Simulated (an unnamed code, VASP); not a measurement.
## SnSe2: VASP beside the unnamed code

One calculation is typed for both programs; each brings its own data sets. How far apart do they land? The structure shown is the start of the unnamed-code relaxation below; VASP solves that cell, so the two are compared at the walk's first step.

Program: the unnamed code. Level of theory: plane waves, with VASP 6.6.1 beside it; single point at PBE. Results are calculated unless marked as measured.

### 1. The starting structure

The cell holds 3 atoms: 1 Sn and 2 Se. Its edges and angles: a = 3.800 Å, b = 3.800 Å, c = 30.460 Å, α = 90.0°, β = 90.0°, γ = 120.0°. Vacuum lies along c. The height across the vacuum is the one that the program set for its solve, not the one typed.

### 2. The unnamed code: relaxation, PBE

The unnamed code runs on its PAW soft_1 files.

The two programs are compared at the cell with which this relaxation starts, whose forces are those of its first step.

Contents of input.yaml:

```yaml
crystal:
  lattice:
    - [3.8, 0.0, 0.0]
    - [-1.9, 3.2909, 0.0]
    - [0.0, 0.0, 20.0]
  atoms:
    - { symbol: Sn, position: [0.333333, 0.666667, 0.5] }
    - { symbol: Se, position: [0.666667, 0.333333, 0.58325] }
    - { symbol: Se, position: [0.666667, 0.333333, 0.41675] }
  periodic: [true, true, false]
kpoints:
  mp_grid: { grid: [6, 6, 1] }
hamiltonian:
  xc: pbe
  pseudopotentials: { kind: paw, paw: { folder: soft_1 } }
scf:
  occupations: { method: gaussian, width: 0.1 }
output:
  forces: true
  stress: true
  eigenvalues: true
relax:
  adjacent_minimum: "off"
  f_tol: 0.05
  max_steps: 80
  cell: { stress_2d_tol: 0.02 }
```

Launch:

```sh
dft run input.yaml --threads 4 --pin off --max-ram 16384MiB --backend cpu --events-out ev --progress --plain --runs-dir out
```

Some long numbers in the logs are rounded to 6 decimals here.

Output:

```text
Warning: crystal.periodic: the lattice vector that does not repeat stood 0.000° off the slab's normal, 20.000 Å along it as the deck builds it. The run solves the slab on a vector along the normal, 30.460 Å long, with every atom where it was (on the deck's vector they left 16.67 Å outside them, and the widest stretch free of ions among them is 1.67 Å). A fractional position that the run reports is one of the run's ce [...]
Warning: the atoms were moved onto the symmetric positions of the space group found under crystal.symmetry.tolerance 1.0e-5 (fractional; no operation is sought that the atoms, as they stand in a round, miss by more than twice it, and no atom is moved by as much as it), and the run uses the moved positions. Before a round's move an operation carried an atom to 5.07e-6 Å from where it should land, the largest such dist [...]
[...]
relax step   3: F+E_penalty+E_count = -16962.67872320 eV  Δ(F+E_penalty+E_count) = -4.584e-2 eV  max|allowed force component| = 1.495e-1 eV/Å  Δτ_max = 0.0814 Å  P = -0.022 N/m  Ω = 378.461 Å³  energy of the carried Pulay correction = +3.276e-5 eV  fix = [c, alpha, beta]  reactions: c -0.000 N/m  (10 SCF iters, accepted)
[...]
relax step   4: F+E_penalty+E_count = -16962.68102571 eV  Δ(F+E_penalty+E_count) = -2.303e-3 eV  max|allowed force component| = 2.503e-2 eV/Å  Δτ_max = 0.0131 Å  P = +0.021 N/m  Ω = 379.029 Å³  energy of the carried Pulay correction = +2.516e-5 eV  fix = [c, alpha, beta]  reactions: c +0.000 N/m  (5 SCF iters, dr2 threshold 3.00e-7 eV, accepted)
[...]
relax step   5: F+E_penalty+E_count = -16962.68109765 eV  Δ(F+E_penalty+E_count) = -7.194e-5 eV  max|allowed force component| = 1.589e-3 eV/Å  Δτ_max = 0.0028 Å  P = +0.011 N/m  Ω = 379.305 Å³  energy of the carried Pulay correction = +2.146e-5 eV  fix = [c, alpha, beta]  reactions: c +0.000 N/m  (6 SCF iters, dr2 threshold 5.96e-10 eV, accepted)
[...]
relax step   6: F+E_penalty+E_count = -16962.68107776 eV  Δ(F+E_penalty+E_count) = +1.990e-5 eV  max|allowed force component| = 1.596e-3 eV/Å  Δτ_max = 0.0000 Å  P = +0.011 N/m  Ω = 379.305 Å³  fix = [c, alpha, beta]  reactions: c +0.000 N/m  stress off target by 1.08e-2 N/m on what of the cell is left free  SCF on the basis re-selected at this cell (its energy is not comparable with the rows above)  (6 SCF iters)
basis re-selected at this cell: Δ(F+E_penalty+E_count) = +1.990e-5 eV, ΔP = -0.000 N/m vs the last step (what re-selecting the basis moved, of the pressure what is left beyond the Pulay correction that the steps carried, after the strain that the cell walked since its last selection, with what the two solves' SCF thresholds leave and, on support functions, any second-order correction that the steps lacked; it is no m [...]
SCF converged after 6 iterations
Free energy (F): -16962.681078 eV
Harris-Foulkes:  -16962.681078 eV  (|F-HF|=3.64e-11)
Internal energy: -16962.673226 eV  (E = F + TS)
E sigma→0 (E₀):  -16962.677152 eV
Entropy (-TS):   -0.007852 eV (-2.617 meV/atom)
Fermi energy:    -5.659305 eV
--- Per-component energies (eV) ---
  E_band       = -1503.554092
  E_kinetic    = 387.896057
  E_local      = -96635.706899  (includes V_loc(G=0)·N_el)
  E_nonlocal   = -563.572439
  E_hartree    = 48134.690466
  E_xc         = -294.262611
  E_vxc        = -258.658186  (∫ρ·V_xc dr)
  E_paw        = -8631.499196  (= ΣΔE_a)
  E_vpaw       = -702.893131  (= ΣTr[D̂ρ^β])
  E_aug_tail   = -0.000446  (compensation charges beyond the density's cutoff)
  E_ewald      = 40639.781841
  E_smearing   = -0.007852  (= −TS)
  E_closure    = 0.000000  (closes the sum)
  Σ components = -16962.681078   (vs F -16962.681078, Δ=0.00e0)
--- Forces (eV/Å), atoms counted from 1 ---
  atom   1  Sn    -0.00000000    -0.00000000     0.00000000
  atom   2  Se    -0.00000000     0.00000000     0.00159609
  atom   3  Se     0.00000000     0.00000000    -0.00159609
  max |Σ_I F_I| component: 1.39e-17 eV/Å
--- 2D stress c σ (N/m, compression-positive) ---
        0.010814       0.000000       0.000000
        0.000000       0.010814       0.000000
        0.000000       0.000000       0.000000
  P = ½ c Tr σ = 0.0108 N/m
--- Band table (eV; the first three rows and the last of 7) ---
  k-point 0: bands = ["-52.7837", "-52.7837", "-52.7837", "-52.7837", "-52.7413", "-52.7413", "-52.7410", "-52.7410", "-52.7279", "-52.7267", "-27.3854", "-27.3854", "-27.3088", "-27.3029", "-27.3029", "-19.3922", "-18.2208", "-12.1705", "-7.4103", "-6.4425", "-6.4425", "-5.6493", "-5.6493", "-5.1404", "-2.1027", "-1.5429", "-1.5429", "-0.5326"]
  k-point 1: bands = ["-52.7837", "-52.7837", "-52.7836", "-52.7836", "-52.7414", "-52.7413", "-52.7411", "-52.7410", "-52.7278", "-52.7266", "-27.3889", "-27.3729", "-27.3140", "-27.3048", "-27.3017", "-19.1415", "-18.0330", "-12.1670", "-8.0993", "-7.4997", "-6.9033", "-6.6885", "-5.8480", "-4.3348", "-2.3292", "-1.0876 (-1.0876°)", "-1.0377", "-0.2087"]
  k-point 2: bands = ["-52.7837", "-52.7837", "-52.7833", "-52.7832", "-52.7415", "-52.7413", "-52.7411", "-52.7411", "-52.7276", "-52.7265", "-27.3973", "-27.3479", "-27.3359", "-27.3088", "-27.2863", "-18.5251", "-17.6091", "-12.5622", "-9.3774", "-8.9444", "-7.6043", "-6.4716", "-6.1982", "-5.0696", "-2.9472", "-1.1996", "-0.7856", "0.4916"]
  k-point 6: bands = ["-52.7834", "-52.7833", "-52.7833", "-52.7833", "-52.7415", "-52.7414", "-52.7412", "-52.7411", "-52.7275", "-52.7263", "-27.3743", "-27.3552", "-27.3415", "-27.3222", "-27.2785", "-17.9212", "-17.2462", "-12.9241", "-10.0416", "-9.2736", "-8.9875", "-7.9541", "-6.0009", "-4.8354", "-3.2538", "0.0122", "0.1215", "2.4305"]
  ° read free of the cell's end (the report's vacuum.weakly_bound_levels)
--- Relaxed structure (5 steps of the walk, 4 accepted, 1 SCFs on fresh bases) ---
  F+E_penalty+E_count = -16962.68107776 eV   max|allowed force component| = 1.596e-3 eV/Å   (the final SCF, on the basis selected at the relaxed cell)
  cell:  # Å, volume = 379.3053 Å³
    - [3.791964, 0.0, 0.0]
    - [-1.895982, 3.283937, 0.0]
    - [0.0, 0.0, 30.46]
  atoms:
    - { symbol: Sn, position: [0.333333, 0.666667, 0.328299] }
    - { symbol: Se, position: [0.666667, 0.333333, 0.385109] }
    - { symbol: Se, position: [0.666667, 0.333333, 0.271490] }
```

Elapsed: 14 s, on 4 threads of Arm Neoverse V1, shared host; peak memory 0.67 GiB.

### 3. VASP: single point, PBE, start cell, pair 1

The same cell, functional, mesh and smearing now go to VASP, with its own data sets.

Lines of VASP's logs that name or quote its potential files are left out.

Contents of INCAR:

```
SYSTEM = SnSe2
PREC = Accurate
ENCUT = 400
EDIFF = 1E-06
NELM = 120
ISMEAR = 0
SIGMA = 0.1
LREAL = .FALSE.
ALGO = Normal
GGA = PE
NBANDS = 19
LORBIT = 11
LWAVE = .FALSE.
LCHARG = .FALSE.
ISIF = 2
LDIPOL = .TRUE.
IDIPOL = 3
DIPOL = 0.5 0.5 0.328
LVHAR = .TRUE.
LASPH = .TRUE.
GGA_COMPAT = .FALSE.
NELMDL = -8
KPAR = 2
```

Contents of POSCAR:

```
SnSe2
1.0
    3.8000020000      0.0000000000      0.0000000000
   -1.9000010000      3.2908980000      0.0000000000
    0.0000000000      0.0000000000     30.4600000000
Sn Se
1 2
Direct
    0.3333333333      0.6666666667      0.3282994091
    0.6666666667      0.3333333333      0.3829612607
    0.6666666667      0.3333333333      0.2736375575
```

Contents of KPOINTS:

```
Automatic mesh
0
Gamma
6 6 1
0 0 0
```

The projector-augmented-wave data sets are Sn_d and Se (PBE family, release 64).

Launch:

```sh
mpirun -np 2 vasp_std
```

Output:

```text
[banner, memory and clock lines left out]
running    2 mpi-ranks, on    1 nodes
 distrk:  each k-point on    1 cores,    2 groups
 distr:  one band on    1 cores,    1 groups

 POSCAR found type information on POSCAR SnSe
 POSCAR found :  2 types and       3 ions
 LDA part: xc-table for (Slater+PW92), standard interpolation
 POSCAR, INCAR and KPOINTS ok, starting setup
 FFT: planning ... GRIDC
 FFT: planning ... GRID_SOFT
 FFT: planning ... GRID
 WAVECAR not read
 entering main loop
       N       E                     dE             d eps       ncg     rms          rms(c)
DAV:   1     0.172257658225E+03    0.17226E+03   -0.94756E+03   322   0.847E+02
DAV:   2     0.820261812175E+01   -0.16406E+03   -0.16076E+03   374   0.209E+02
DAV:   3    -0.108989512638E+02   -0.19102E+02   -0.19045E+02   329   0.832E+01
DAV:   4    -0.113937969543E+02   -0.49485E+00   -0.49400E+00   355   0.171E+01
DAV:   5    -0.114044840204E+02   -0.10687E-01   -0.10687E-01   373   0.248E+00
DAV:   6    -0.114047620623E+02   -0.27804E-03   -0.27804E-03   352   0.333E-01
DAV:   7    -0.114047741985E+02   -0.12136E-04   -0.12137E-04   413   0.565E-02
DAV:   8    -0.114047743151E+02   -0.11666E-06   -0.11613E-06   352   0.599E-03    0.479E+00
DAV:   9    -0.110372031732E+02    0.36757E+00   -0.82397E-01   405   0.876E+00    0.312E+00
DAV:  10    -0.110154394406E+02    0.21764E-01   -0.27951E-01   300   0.313E+00    0.630E-01
DAV:  11    -0.110114081856E+02    0.40313E-02   -0.32022E-02   304   0.171E+00    0.318E-01
DAV:  12    -0.110119326471E+02   -0.52446E-03   -0.30545E-03   284   0.373E-01    0.758E-02
DAV:  13    -0.110119717028E+02   -0.39056E-04   -0.16556E-04   372   0.111E-01    0.391E-02
DAV:  14    -0.110120461027E+02   -0.74400E-04   -0.72708E-05   290   0.497E-02    0.991E-03
DAV:  15    -0.110120505407E+02   -0.44380E-05   -0.31189E-06   334   0.112E-02    0.788E-03
DAV:  16    -0.110120653283E+02   -0.14788E-04   -0.30353E-06   303   0.953E-03    0.210E-03
DAV:  17    -0.110120660843E+02   -0.75594E-06   -0.26351E-07   187   0.309E-03
   1 F= -.11012066E+02 E0= -.11010465E+02  d E =-.320129E-02
```

OUTCAR, selected parts (step 3):

```text
ion  position               nearest neighbor table
   1  0.333  0.667  0.328-   3 2.75   2 2.75   3 2.75   2 2.75   3 2.75   2 2.75
   2  0.667  0.333  0.383-   1 2.75   1 2.75   1 2.75
   3  0.667  0.333  0.274-   1 2.75   1 2.75   1 2.75

  LATTYP: Found a hexagonal cell.
 ALAT       =     3.8000020000
 C/A-ratio  =     8.0157852548

 Subroutine GETGRP returns: Found 12 space group operations
 (whereof  6 operations were pure point group operations)

The static configuration has the point symmetry C_3v.
 The point group associated with its full space group is D_3h.

 Found      7 irreducible k-points:

   k-points           NKPTS =      7   k-points in BZ     NKDIM =      7   number of bands    NBANDS=     19

   dimension x,y,z NGX =    28 NGY =   28 NGZ =  200
   dimension x,y,z NGXF=    56 NGYF=   56 NGZF=  400

   ENCUT  =  400.0 eV  29.40 Ry    5.42 a.u.   6.20  6.20 49.67*2*pi/ulx,y,z

   NELECT =      26.0000    total number of electrons

 k-points in reciprocal lattice and weights: Automatic mesh
   0.00000000  0.00000000  0.00000000       0.028
   0.16666667  0.00000000  0.00000000       0.167
   0.33333333  0.00000000  0.00000000       0.167
   0.50000000 -0.00000000  0.00000000       0.083
   0.16666667  0.16666667  0.00000000       0.167
   0.33333333  0.16666667  0.00000000       0.333
   0.33333333  0.33333333  0.00000000       0.056

 dipolmoment           0.000000      0.000000      0.000009 electrons x Angstroem

 average (electrostatic) potential at core
       1-111.0275       2 -61.4432       3 -61.4432

 E-fermi :  -3.6064

 k-point     1 :       0.0000    0.0000    0.0000
  band No.  band energies     occupation
    ...
      9      -5.1748      2.00000
     10      -4.6416      2.00000
     11      -4.6416      2.00000
     12      -3.6936      1.78274
     13      -3.6936      1.78274
     14      -3.2386      0.00000
     15      -0.1256      0.00000
     16       0.3327      0.00000
     17       0.3327      0.00000
     18       1.4788      0.00000
    ...

 k-point     2 :       0.1667    0.0000    0.0000
  band No.  band energies     occupation
    ...
      9      -6.3068      2.00000
     10      -5.4084      2.00000
     11      -5.1180      2.00000
     12      -4.5995      2.00000
     13      -3.8871      1.99993
     14      -2.3311      0.00000
     15      -0.3234      0.00000
     16       0.8950      0.00000
     17       0.9673      0.00000
     18       1.8023      0.00000
    ...

 k-point     3 :       0.3333    0.0000    0.0000
  band No.  band energies     occupation
    ...
      9      -7.4491      2.00000
     10      -6.9891      2.00000
     11      -5.8364      2.00000
     12      -4.2647      2.00000
     13      -4.2290      2.00000
     14      -2.9992      0.00000
     15      -0.8454      0.00000
     16       0.8310      0.00000
     17       1.3719      0.00000
     18       2.5912      0.00000
    ...

  Total        0.2639029      0.2639029      2.6559330      0.0000000      0.0000000      0.0000000
  in kB        1.1100093      1.1100091     11.1711930      0.0000000      0.0000000      0.0000000
  external PRESSURE =       4.4637371 kB  Pullay stress =       0.0000000 kB

  energy-cutoff  :      400.00
  volume of cell :      380.92
      direct lattice vectors                 reciprocal lattice vectors
     3.800002000  0.000000000  0.000000000     0.263157756  0.151934214  0.000000000
    -1.900001000  3.290898000  0.000000000     0.000000000  0.303868427  0.000000000
     0.000000000  0.000000000 30.460000000     0.000000000  0.000000000  0.032829941

 POSITION                                       TOTAL-FORCE (eV/Angst)
 -----------------------------------------------------------------------------------
     -0.00000      2.19393     10.00000         0.000000     -0.000000      0.000000
      1.90000      1.09697     11.66500        -0.000000      0.000000      0.806425
      1.90000      1.09697      8.33500        -0.000000      0.000000     -0.806425
 -----------------------------------------------------------------------------------
    total drift:                                0.000000     -0.000002      0.000108

  FREE ENERGIE OF THE ION-ELECTRON SYSTEM (eV)
  ---------------------------------------------------
  free  energy   TOTEN  =       -11.0120660843 eV

  energy  without entropy=      -11.0088647988  energy(sigma->0) =      -11.01046544

 vacuum level on the upper side and lower side of the slab         2.097         2.097

 total charge
# of ion       s       p       d       tot
------------------------------------------
    1        1.070   0.981  10.074  12.125
    2        1.487   2.296   0.025   3.809
    3        1.487   2.296   0.025   3.809
--------------------------------------------------
tot          4.044   5.573  10.125  19.742

[... 3 further parts left out ...]
```

The gap is under twice the smearing width, so the edge states are partly filled and the run can't tell a small gap from a semimetal.

### 4. Comparison

Known differences besides the potentials themselves: the unnamed code cuts the interaction across the vacuum, VASP repeats the sheet with a dipole correction; the data sets hold 46 valence electrons in the unnamed code (on its PAW soft_1 files) and 26 in VASP; the unnamed code takes its cutoff from its data sets, VASP runs at 400 eV. Total energies have different zeros and are not compared.

Forces (eV/Å; atoms numbered as in POSCAR):

```tsv
atom	unnamed code x, y, z	VASP x, y, z
Sn1	0.000, 0.000, 0.000	0.000, 0.000, 0.000
Se2	0.000, 0.000, 0.788	0.000, 0.000, 0.806
Se3	0.000, 0.000, -0.788	0.000, 0.000, -0.806
```

The forces differ by 8.9 meV/Å r.m.s., which is 2.3 % of the r.m.s. force of 0.380 eV/Å (both taken over all components). With vacuum in the cell, a pressure given here is an average over mostly empty space and none of the material.

### 5. The unnamed code: relaxation, PBE

The two programs are compared at the cell with which this relaxation starts, whose forces are those of its first step.

The structure compared here is the start of the unnamed-code relaxation; VASP solves that cell, so the two are compared at the walk's first step.

input.yaml, the sections that differ from step 2:

```yaml
crystal:
  lattice:
    - [3.7919640749, 0.0, 0.0]
    - [-1.8959820374, 3.2839372191, 0.0]
    - [0.0, 0.0, 30.46]
  atoms:
    - { symbol: Sn, position: [0.3333333333, 0.6666666667, 0.3282994091] }
    - { symbol: Se, position: [0.6666666667, 0.3333333333, 0.3851090976] }
    - { symbol: Se, position: [0.6666666667, 0.3333333333, 0.2714897205] }
  periodic: [true, true, false]
kpoints:
  mp_grid: { grid: [12, 12, 1] }
relax:
  adjacent_minimum: "off"
  f_tol: 0.005
  max_steps: 80
  cell: { stress_2d_tol: 0.02 }
# hamiltonian, scf, output: as in step 2
```

Launch:

```sh
dft run input.yaml --threads 4 --pin off --max-ram 16384MiB --backend cpu --events-out ev --progress --plain --runs-dir out
```

Output:

```text
[...]
Crystal: 3 atoms, lattice volume = 379.305 Å³
Basis set: ecut = 420 eV, 7433 PW (Γ), exchange–correlation on 54×54×432 points (8 copies of the dense FFT grid, shifted against one another)
Bands: 28, of which v1, the nominal top of the filled ones, is band 23 counted from 1 (22 counted from 0)
Symmetry: 12 space group operations
[...]
--- Relaxed structure (3 steps of the walk, 2 accepted, 1 SCFs on fresh bases) ---
[...]
cell:  # Å, volume = 379.7224 Å³
    - [3.794048, -2.8883432848253965e-11, 0.0]
    - [-1.897024, 3.285742, 0.0]
    - [0.0, 0.0, 30.46]
  atoms:
    - { symbol: Sn, position: [0.333333, 0.666667, 0.328299] }
    - { symbol: Se, position: [0.666667, 0.333333, 0.384950] }
    - { symbol: Se, position: [0.666667, 0.333333, 0.271649] }
[key lines of the parts left out:]
SCF converged after 7 iterations
Free energy (F): -16962.695868 eV
Fermi energy:    -5.630364 eV
P = ½ c Tr σ = 0.0046 N/m
```

It took 24 s on 4 threads of Arm Neoverse V1, shared host; peak memory 0.74 GiB.

### 6. VASP: single point, PBE, start cell, pair 2

The same cell, functional, mesh and smearing now go to VASP, with its own data sets.

INCAR is that of step 3.

Contents of POSCAR:

```
SnSe2
1.0
    3.7919640000      0.0000000000      0.0000000000
   -1.8959820000      3.2839370000      0.0000000000
    0.0000000000      0.0000000000     30.4600000000
Sn Se
1 2
Direct
    0.3333332826      0.6666665652      0.3282994091
    0.6666667174      0.3333334348      0.3851090939
    0.6666667174      0.3333334348      0.2714897242
```

Contents of KPOINTS:

```
Automatic mesh
0
Gamma
12 12 1
0 0 0
```

Launch:

```sh
mpirun -np 2 vasp_std
```

Output:

```text
[... set-up lines as in an earlier step ...]
 entering main loop
       N       E                     dE             d eps       ncg     rms          rms(c)
DAV:   1     0.166437892704E+03    0.16644E+03   -0.93662E+03   874   0.842E+02
DAV:   2     0.799410870815E+01   -0.15844E+03   -0.15561E+03   990   0.209E+02
DAV:   3    -0.108609015406E+02   -0.18855E+02   -0.18660E+02   868   0.826E+01
DAV:   4    -0.114340989704E+02   -0.57320E+00   -0.57200E+00   973   0.177E+01
[...]
DAV:  19    -0.110767941015E+02   -0.30411E-05   -0.10977E-07   798   0.219E-03    0.110E-03
DAV:  20    -0.110767992331E+02   -0.51316E-05   -0.19564E-07   692   0.169E-03    0.608E-04
DAV:  21    -0.110768001572E+02   -0.92406E-06   -0.94980E-09   676   0.720E-04
   1 F= -.11076800E+02 E0= -.11074965E+02  d E =-.367060E-02
```

Parts of OUTCAR (step 6):

```text
  Total        0.0221674      0.0221674     -0.1637387      0.0000000     -0.0000000     -0.0000000
  in kB        0.0936348      0.0936348     -0.6916286      0.0000000     -0.0000000     -0.0000000
  external PRESSURE =      -0.1681197 kB  Pullay stress =       0.0000000 kB

 POSITION                                       TOTAL-FORCE (eV/Angst)
 -----------------------------------------------------------------------------------
      0.00000      2.18929     10.00000        -0.000000      0.000000      0.000000
      1.89598      1.09465     11.73042        -0.000000      0.000000     -0.038806
      1.89598      1.09465      8.26958         0.000000     -0.000000      0.038806
 -----------------------------------------------------------------------------------
    total drift:                                0.000000     -0.000088      0.000019

  FREE ENERGIE OF THE ION-ELECTRON SYSTEM (eV)
  ---------------------------------------------------
  free  energy   TOTEN  =       -11.0768001572 eV

  energy  without entropy=      -11.0731295611  energy(sigma->0) =      -11.07496486

[... 3 further parts left out ...]
[key lines of the parts left out:]
E-fermi :  -3.5372
```

The run ends at a pressure of -0.02 GPa, with forces up to 0.039 eV/Å.

### 7. Comparison

What differs besides the data sets and the points named for the pairs above, as far as they apply: the data sets hold 46 valence electrons in the unnamed code (on its PAW soft_1 files) and 26 in VASP; the cutoff is 420 eV in the unnamed code and 400 eV in VASP. Total energies have different zeros and are not compared.

At this near-relaxed geometry the largest component of a force difference is 15 meV/Å. With vacuum in the cell, a pressure given here is an average over mostly empty space and none of the material.

(Continued in part 2 of 2.)

[Lines on the potential files, build, host, timing and source positions are cut from VASP's logs without a mark.]

[Logs are printed without paths, hosts, clocks, repeated set-up lines and the standing remarks that a program may print on its own settings, such as how far it seeks lower states.]

[Hosts, paths, dates, database ids (printed as entryN), source tags and the programs' standing remarks are cut or masked in the printed files.]
